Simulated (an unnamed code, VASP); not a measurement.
# AlBiO3: VASP beside the unnamed code, part 2 of 2

Aim: how closely do two programs agree when they are given the same cell, functional and k mesh? The cell is taken from a series of runs on this material, whose earlier steps may have relaxed, scaled, displaced or heated it; both programs get it as it stands.

VASP 6.6.1 and the unnamed code.

So far: Set-up; the unnamed code: G0W0 gap, LDA.

## 3. VASP: G0W0 gap, LDA

Level of this step: G0W0 on LDA; plane waves and PAW (Al_GW, Bi_d_GW, O_GW) (VASP).

The same cell, functional (in two slightly different forms) and mesh now go to VASP, with its own data sets.

Lines of VASP's logs that name or quote its potential files are left out.

The run reads the wave functions of an earlier VASP run, which isn't shown here.

Contents of INCAR:

```
SYSTEM = AlBiO3
PREC = Accurate
ENCUT = 440
ISMEAR = 0
SIGMA = 0.01
LREAL = .FALSE.
GGA = CA
NBANDS = 113
ALGO = EVGW0
NELMGW = 1
ENCUTGW = 114.29
NOMEGA = 64
PRECFOCK = Fast
NBANDSGW = 46
LWAVE = .FALSE.
LCHARG = .FALSE.
```

Contents of POSCAR:

```
AlBiO3
1.0
    2.7075670346      1.5632145563      4.4762745626
   -2.7075670346      1.5632145563      4.4762745626
    0.0000000000     -3.1264291125      4.4762745626
Al Bi O
2 2 6
Direct
    0.2786100000      0.2786100000      0.2786100000
    0.7786100000      0.7786100000      0.7786100000
    0.0055850000      0.0055850000      0.0055850000
    0.5055850000      0.5055850000      0.5055850000
    0.5498750000      0.0843810000      0.9850510000
    0.0498750000      0.4850510000      0.5843810000
    0.9850510000      0.5498750000      0.0843810000
    0.4850510000      0.5843810000      0.0498750000
    0.5843810000      0.0498750000      0.4850510000
    0.0843810000      0.9850510000      0.5498750000
```

Contents of KPOINTS:

```
Automatic mesh
0
Gamma
2 2 2
0 0 0
```

The projector-augmented-wave data sets are Al_GW, Bi_d_GW and O_GW (LDA family, release 64).

On the command line:

```console
$ export OMP_NUM_THREADS=3
$ mpirun -np 1 vasp_std
```

Numbers of over 12 decimals in the logs are rounded to 6 here.

Output:

```text
[banner, memory and clock lines left out]
running    1 mpi-ranks, on    1 nodes
 distrk:  each k-point on    1 cores,    1 groups
 distr:  one band on    1 cores,    1 groups
 Offloading initialized ...    1 GPUs detected
 POSCAR found type information on POSCAR AlBiO
 POSCAR found :  3 types and      10 ions
|                                                                             |
|           W    W    AA    RRRRR   N    N  II  N    N   GGGG   !!!           |
|           W    W   A  A   R    R  NN   N  II  NN   N  G    G  !!!           |
|           W    W  A    A  R    R  N N  N  II  N N  N  G       !!!           |
|           W WW W  AAAAAA  RRRRR   N  N N  II  N  N N  G  GGG   !            |
|           WW  WW  A    A  R   R   N   NN  II  N   NN  G    G                |
|           W    W  A    A  R    R  N    N  II  N    N   GGGG   !!!           |
|                                                                             |
|     The default for ENCUTGWSOFT is different in this version of VASP.       |
|     please manually set ENCUTGWSOFT =114.29 in the INCAR file.              |
|                                                                             |

 LDA part: xc-table for (Slater(with rela. corr.)+CA(PZ))
 , standard interpolation
 found WAVECAR, reading the header
 POSCAR, INCAR and KPOINTS ok, starting setup
 FFT: planning ... GRIDC
 FFT: planning ... GRID_SOFT
 FFT: planning ... GRID
 reading WAVECAR
 the WAVECAR file was read successfully
 initial charge from wavefunction

 The Fermi energy was updated, please check that it is located mid-gap
 values below the HOMO (VB) or above the LUMO (CB) will cause erroneous energies
 E-fermi :   5.8366

 calculate exact exchange contribution
 the WAVEDER file was read successfully
|                                                                             |
|           W    W    AA    RRRRR   N    N  II  N    N   GGGG   !!!           |
|           W    W   A  A   R    R  NN   N  II  NN   N  G    G  !!!           |
|           W    W  A    A  R    R  N N  N  II  N N  N  G       !!!           |
|           W WW W  AAAAAA  RRRRR   N  N N  II  N  N N  G  GGG   !            |
|           WW  WW  A    A  R   R   N   NN  II  N   NN  G    G                |
|           W    W  A    A  R    R  N    N  II  N    N   GGGG   !!!           |
|                                                                             |
|     Automatic setting of frequency mesh for GW failed. Frequency mesh       |
|     properly not suitable for determining QP energies. Consider             |
|     increasing number of kpoints.                                           |
|                                                                             |

energies w=
    0.000    0.000    1.558    0.000    3.113    0.000    4.662    0.000
    6.202    0.000    7.731    0.000    9.246    0.000   10.746    0.000
   12.229    0.000   13.694    0.000   15.141    0.000   16.569    0.000
   17.978    0.000   19.370    0.000   20.745    0.000   22.103    0.000
   23.447    0.000   24.777    0.000   26.096    0.000   27.405    0.000
   28.706    0.000   30.002    0.000   31.294    0.000   32.585    0.000
   33.878    0.000   35.175    0.000   36.479    0.000   37.793    0.000
   39.120    0.000   40.463    0.000   41.825    0.000   43.212    0.000
   44.626    0.000   46.072    0.000   47.554    0.000   49.079    0.000
   50.652    0.000   52.278    0.000   53.966    0.000   55.724    0.000
   57.559    0.000   59.483    0.000   61.507    0.000   63.643    0.000
   65.908    0.000   68.318    0.000   70.895    0.000   73.661    0.000
   76.646    0.000   79.882    0.000   83.411    0.000   87.279    0.000
   91.547    0.000   96.288    0.000  101.592    0.000  107.574    0.000
  114.381    0.000  122.201    0.000  131.287    0.000  141.979    0.000
  154.745    0.000  170.254    0.000  189.490    0.000  213.965    0.000
 responsefunction array rank=     331
 LDA part: xc-table for (Slater(with rela. corr.)+CA(PZ))
 , standard interpolation

 allocating  64 responsefunctions rank=   331
 shmem allocating  64 responsefunctions rank=   331
 response function shared by NCSHMEM nodes    1
 Doing            64  frequencies on each core in blocks of            64
NQ=   1    0.0000    0.0000    0.0000,
|.........|.........|.........|.........|.........|.........|.........|.........
 performed         87000 updates of chi_q(r,r)
 total number of BLAS operations         76.42 Gflops
NQ=   2    0.5000    0.0000    0.0000,
|.........|.........|.........|.........|.........|.........|.........|.........
 performed        215000 updates of chi_q(r,r)
 total number of BLAS operations        179.28 Gflops
NQ=   3    0.5000    0.5000    0.0000,
|.........|.........|.........|.........|.........|.........|.........|.........
 performed        343000 updates of chi_q(r,r)
 total number of BLAS operations        278.28 Gflops
NQ=   4    0.5000    0.5000    0.5000,
|.........|.........|.........|.........|.........|.........|.........|.........
 performed        430000 updates of chi_q(r,r)
 total number of BLAS operations        352.40 Gflops
 resolving degeneracies of screened two electron integrals

 calculate QP shifts <psi_nk| G(iteration)W_0 |psi_nk>: iteration 1
 entering main loop
```

Parts of OUTCAR (step 3):

```text
ion  position               nearest neighbor table
   1  0.279  0.279  0.279-   5 1.90   7 1.90  10 1.90   6 2.00   9 2.00   8 2.00
   2  0.779  0.779  0.779-   9 1.90   6 1.90   8 1.90   7 2.00   5 2.00  10 2.00
   3  0.006  0.006  0.006-  10 2.35   5 2.35   7 2.35   9 2.48   6 2.48   8 2.48
   4  0.506  0.506  0.506-   8 2.35   9 2.35   6 2.35   5 2.48   7 2.48  10 2.48
   5  0.550  0.084  0.985-   1 1.90   2 2.00   3 2.35   4 2.48
   6  0.050  0.485  0.584-   2 1.90   1 2.00   4 2.35   3 2.48
   7  0.985  0.550  0.084-   1 1.90   2 2.00   3 2.35   4 2.48
   8  0.485  0.584  0.050-   2 1.90   1 2.00   4 2.35   3 2.48
   9  0.584  0.050  0.485-   2 1.90   1 2.00   4 2.35   3 2.48
  10  0.084  0.985  0.550-   1 1.90   2 2.00   3 2.35   4 2.48

  LATTYP: Found a trigonal (rhomboedric) cell.
 ALAT       =     5.4599993549
 COS(alpha) =     0.5081833260

 Subroutine GETGRP returns: Found  6 space group operations
 (whereof  3 operations were pure point group operations)

The static configuration has the point symmetry C_3 .
 The point group associated with its full space group is C_3v.

 Found      4 irreducible k-points:

   k-points           NKPTS =      4   k-points in BZ     NKDIM =      8   number of bands    NBANDS=    113

   dimension x,y,z NGX =    40 NGY =   40 NGZ =   40
   dimension x,y,z NGXF=    80 NGYF=   80 NGZF=   80

   ENCUT  =  440.0 eV  32.34 Ry    5.69 a.u.   9.34  9.34  9.34*2*pi/ulx,y,z

   NELECT =      76.0000    total number of electrons

  energy-cutoff  :      440.00
  volume of cell :      113.68
      direct lattice vectors                 reciprocal lattice vectors
     2.707567035  1.563214556  4.476274563     0.184667635  0.106617909  0.074466686
    -2.707567035  1.563214556  4.476274563    -0.184667635  0.106617909  0.074466686
     0.000000000 -3.126429112  4.476274563     0.000000000 -0.213235817  0.074466686

 k-points in reciprocal lattice and weights: Automatic mesh
   0.00000000  0.00000000  0.00000000       0.125
   0.50000000  0.00000000  0.00000000       0.375
   0.50000000  0.50000000  0.00000000       0.375
   0.50000000  0.50000000  0.50000000       0.125

 E-fermi :   5.8366

 QP shifts <psi_nk| G(iteration)W_0 |psi_nk>: iteration 1
 for sc-GW calculations column KS-energies equals QP-energies in previous step
 and V_xc(KS)=  KS-energies - (<T + V_ion + V_H > + <T+V_H+V_ion>^1  + <V_x>^1)
 k-point   1 :       0.0000    0.0000    0.0000
  band No.  KS-energies  QP-energies   sigma(KS)   V_xc(KS)     V^pw_x(r,r')   Z            occupation Imag(sigma)
    ...
     35       3.5445       3.4593     -18.7846     -18.6744     -23.4573       0.7732       2.0000       0.7127
     36       4.0897       4.0704     -19.8859     -19.8608     -24.8370       0.7666       2.0000       0.7062
     37       4.0897       4.0704     -19.8859     -19.8608     -24.8370       0.7666       2.0000       0.7062
     38       4.2375       4.2393     -19.4899     -19.4923     -24.2234       0.7690       2.0000       0.6802
     39      10.4722      12.4522     -12.2026     -14.6084      -9.1397       0.8230       0.0000      -0.5069
     40      10.4722      12.4522     -12.2026     -14.6084      -9.1397       0.8230       0.0000      -0.5069
     41      10.7043      12.7159     -11.0193     -13.4593      -7.4410       0.8245       0.0000      -0.4674
     42      10.8729      13.0172     -13.7159     -16.3567     -10.6614       0.8120       0.0000      -0.5399
    ...

 k-point   2 :       0.5000    0.0000    0.0000
  band No.  KS-energies  QP-energies   sigma(KS)   V_xc(KS)     V^pw_x(r,r')   Z            occupation Imag(sigma)
    ...
     35       3.5185       3.4044     -19.6010     -19.4528     -24.6061       0.7696       2.0000       0.7362
     36       3.5185       3.4044     -19.6010     -19.4528     -24.6061       0.7696       2.0000       0.7362
     37       4.0119       4.0057     -18.9318     -18.9238     -23.3445       0.7768       2.0000       0.6535
     38       4.0119       4.0057     -18.9318     -18.9238     -23.3445       0.7768       2.0000       0.6535
     39       8.0524       9.6569     -11.3399     -13.2761      -8.4993       0.8287       0.0000      -0.4050
     40       8.0524       9.6569     -11.3399     -13.2761      -8.4993       0.8287       0.0000      -0.4050
     41      10.0196      11.9326     -12.7981     -15.1379      -9.9291       0.8176       0.0000      -0.4756
     42      10.0196      11.9326     -12.7981     -15.1379      -9.9291       0.8176       0.0000      -0.4756
    ...

 k-point   3 :       0.5000    0.5000    0.0000
  band No.  KS-energies  QP-energies   sigma(KS)   V_xc(KS)     V^pw_x(r,r')   Z            occupation Imag(sigma)
    ...
     35       3.3295       3.1731     -19.5071     -19.3038     -24.5240       0.7694       2.0000       0.7447
     36       3.6108       3.6078     -17.8086     -17.8048     -21.6596       0.7883       2.0000       0.6131
     37       3.7539       3.7201     -19.1575     -19.1136     -23.8837       0.7727       2.0000       0.6974
     38       4.3733       4.4824     -18.7792     -18.9189     -22.7707       0.7812       2.0000       0.5928
     39       7.2999       8.7866     -11.9733     -13.7758      -9.4394       0.8248       0.0000      -0.3609
     40       9.0100      10.7411     -10.7150     -12.7968      -7.6479       0.8315       0.0000      -0.4496
     41       9.3286      11.1347     -13.4335     -15.6548     -10.9021       0.8130       0.0000      -0.4216
     42       9.6294      11.5114     -13.5705     -15.8879     -10.9224       0.8121       0.0000      -0.4466
    ...

 k-point   4 :       0.5000    0.5000    0.5000
  band No.  KS-energies  QP-energies   sigma(KS)   V_xc(KS)     V^pw_x(r,r')   Z            occupation Imag(sigma)
    ...
     35       3.4693       3.3555     -19.6309     -19.4832     -24.5819       0.7698       2.0000       0.7266
     36       3.4693       3.3555     -19.6309     -19.4832     -24.5819       0.7698       2.0000       0.7266
     37       4.3036       4.3602     -18.9724     -19.0452     -23.2454       0.7763       2.0000       0.6261
     38       4.3036       4.3602     -18.9724     -19.0452     -23.2454       0.7763       2.0000       0.6261
     39       7.8462       9.4336     -10.9654     -12.8742      -8.0453       0.8316       0.0000      -0.4052
     40       7.8462       9.4336     -10.9654     -12.8742      -8.0453       0.8316       0.0000      -0.4052
     41      10.3214      12.2879     -13.1200     -15.5326     -10.2722       0.8151       0.0000      -0.4933
     42      10.3214      12.2879     -13.1200     -15.5326     -10.2722       0.8151       0.0000      -0.4933
    ...
```

## 4. Comparison

Known differences besides the potentials themselves: the two LDA forms differ slightly; fixed occupations in the unnamed code, narrow Gaussian smearing in VASP; the data sets hold 72 valence electrons in the unnamed code (on its default PAW (the set named soft_2) files) and 76 in VASP; the cutoff is 420 eV in the unnamed code and 440 eV in VASP; VASP's log shows a relativistic correction to its local exchange, the unnamed code's none; the unnamed code integrates over frequency by contour deformation, VASP on a grid of NOMEGA points; the unnamed code's G0W0 levels solve the quasiparticle equation, VASP's are linearised. Total energies have different zeros and are not compared.

Both answers:

| quantity | unnamed code | VASP | difference |
| --- | --- | --- | --- |
| G0W0 gap on the mesh (eV) | 3.81 | 4.30 | -0.49 |
| Kohn-Sham gap under it (eV) | 2.94 | 2.93 | +0.01 |

VASP's log warns that its frequency grid doesn't suit quasiparticle energies on this mesh.

## 5. What came out

```yaml
difference_in_g0w0_gap_on_the_mesh_g0w0_gap_lda: -0.49 eV
```

The difference in G0W0 gap on the mesh is -0.49 eV (G0W0 gap, LDA). The data sets hold unlike numbers of valence electrons (72 in the unnamed code and 76 in VASP), so part of the differences may come from the potentials. What causes the difference of the G0W0 gap, LDA pair stays open here. How closely two codes agree says nothing of how well the functional describes the real material.

## Correction: the frequency grid was too coarse

The log of VASP's run of step 3 flags a fault:

```text
 -----------------------------------------------------------------------------
|                                                                             |
|           W    W    AA    RRRRR   N    N  II  N    N   GGGG   !!!           |
|           W    W   A  A   R    R  NN   N  II  NN   N  G    G  !!!           |
|           W    W  A    A  R    R  N N  N  II  N N  N  G       !!!           |
|           W WW W  AAAAAA  RRRRR   N  N N  II  N  N N  G  GGG   !            |
|           WW  WW  A    A  R   R   N   NN  II  N   NN  G    G                |
|           W    W  A    A  R    R  N    N  II  N    N   GGGG   !!!           |
|                                                                             |
|     Automatic setting of frequency mesh for GW failed. Frequency mesh       |
|     properly not suitable for determining QP energies. Consider             |
|     increasing number of kpoints.                                           |
|                                                                             |
 -----------------------------------------------------------------------------
```

NOMEGA = 64 has to cover frequencies up to 214 eV, and near 10 eV its points are 1.50 eV apart. Its first step, 1.56 eV, is too large beside a starting gap of 2.93 eV. The warning suggests more k points, but the grid itself can be refined on the same mesh. A coarse grid also brings a wide broadening, because the default CSHIFT goes as OMEGAMAX/NOMEGA, and that shifts the quasiparticle levels.

The rerun takes more frequencies, sets the end of the grid's dense part (OMEGAMAX), and fixes CSHIFT so that grid and broadening can be tested one at a time. After a fresh ground state and empty bands, the GW step runs with these changes:

```diff
-NBANDS = 113
+NBANDS = 114
-NOMEGA = 64
+NOMEGA = 384
+MAXMEM = 1400
+OMEGAMAX = 30
+CSHIFT = 0.2
```

MAXMEM only caps each rank's memory. NBANDS is rounded up to a multiple of the ranks. Started by `mpirun -np 6 vasp_std`, it gives these band edges in OUTCAR:

```text
 k-point   3 :       0.5000    0.5000    0.0000
  band No.  KS-energies  QP-energies   sigma(KS)   V_xc(KS)     V^pw_x(r,r')   Z            occupation Imag(sigma)
    ...
     38       4.3733       4.7178     -18.4578     -18.9189     -22.7707       0.7472       2.0000       0.0488
     39       7.2999       8.5483     -12.2043     -13.7758      -9.4394       0.7944       0.0000      -0.0312
```

All runs of the test:

| run | NOMEGA | OMEGAMAX (eV) | CSHIFT (eV) | spacing near 10 eV (eV) | grid warning | gap (eV) |
| --- | --- | --- | --- | --- | --- | --- |
| first run | 64 | default | default | 1.50 | yes | 4.304 |
| the same again | 64 | default | default | 1.50 | yes | 4.304 |
| test | 192 | 30 | 0.4 | 0.30 | no | 3.846 |
| test | 192 | 30 | 0.2 | 0.30 | no | 3.832 |
| rerun | 384 | 30 | 0.2 | 0.15 | no | 3.830 |

Doubling the grid from 192 to 384 points moves the gap by 2 meV, and the warning is gone. Halving the broadening from 0.4 to 0.2 eV moves it by 14 meV. So the frequency integration is now good to about 0.02 eV. The first run was on 1 × NVIDIA H100 80GB HBM3 (shared with other runs) with 1 MPI rank × 3 threads of AMD EPYC 7R13 (Zen 3), shared host. The new runs used another build of VASP 6.6.1, on 6 MPI ranks of AMD EPYC (Zen 3) in a virtual machine, shared host.

The quasiparticle gap on this mesh is 3.83 eV, not 4.30 eV: the first grid put it 0.47 eV (12 %) too high. The GW correction to the starting gap is +0.90 eV in place of +1.38 eV. Any other number that rests on VASP's first quasiparticle levels is still that of the coarse grid. Convergence in the bands, the response cutoff and the k mesh is a separate matter, which this test doesn't settle.

Beside the unnamed code, whose run is unchanged:

| quantity (eV) | unnamed code | VASP, first | VASP, rerun | difference, first | difference, rerun |
| --- | --- | --- | --- | --- | --- |
| G0W0 gap | 3.81 | 4.30 | 3.83 | -0.49 | -0.02 |

The two programs' G0W0 gaps were 0.49 eV apart, and now are 0.02 eV apart. Most of the first difference came from VASP's frequency grid.

[Lines on the potential files, build, host, timing and source positions are cut from VASP's logs without a mark.]

[Logs are printed without paths, hosts, clocks, repeated set-up lines and the standing remarks that a program may print on its own settings, such as how far it seeks lower states.]

[Hosts, paths, dates, database ids (printed as entryN), source tags and the programs' standing remarks are cut or masked in the printed files.]

[VASP runs that did not converge can be left out without a line of their own.]
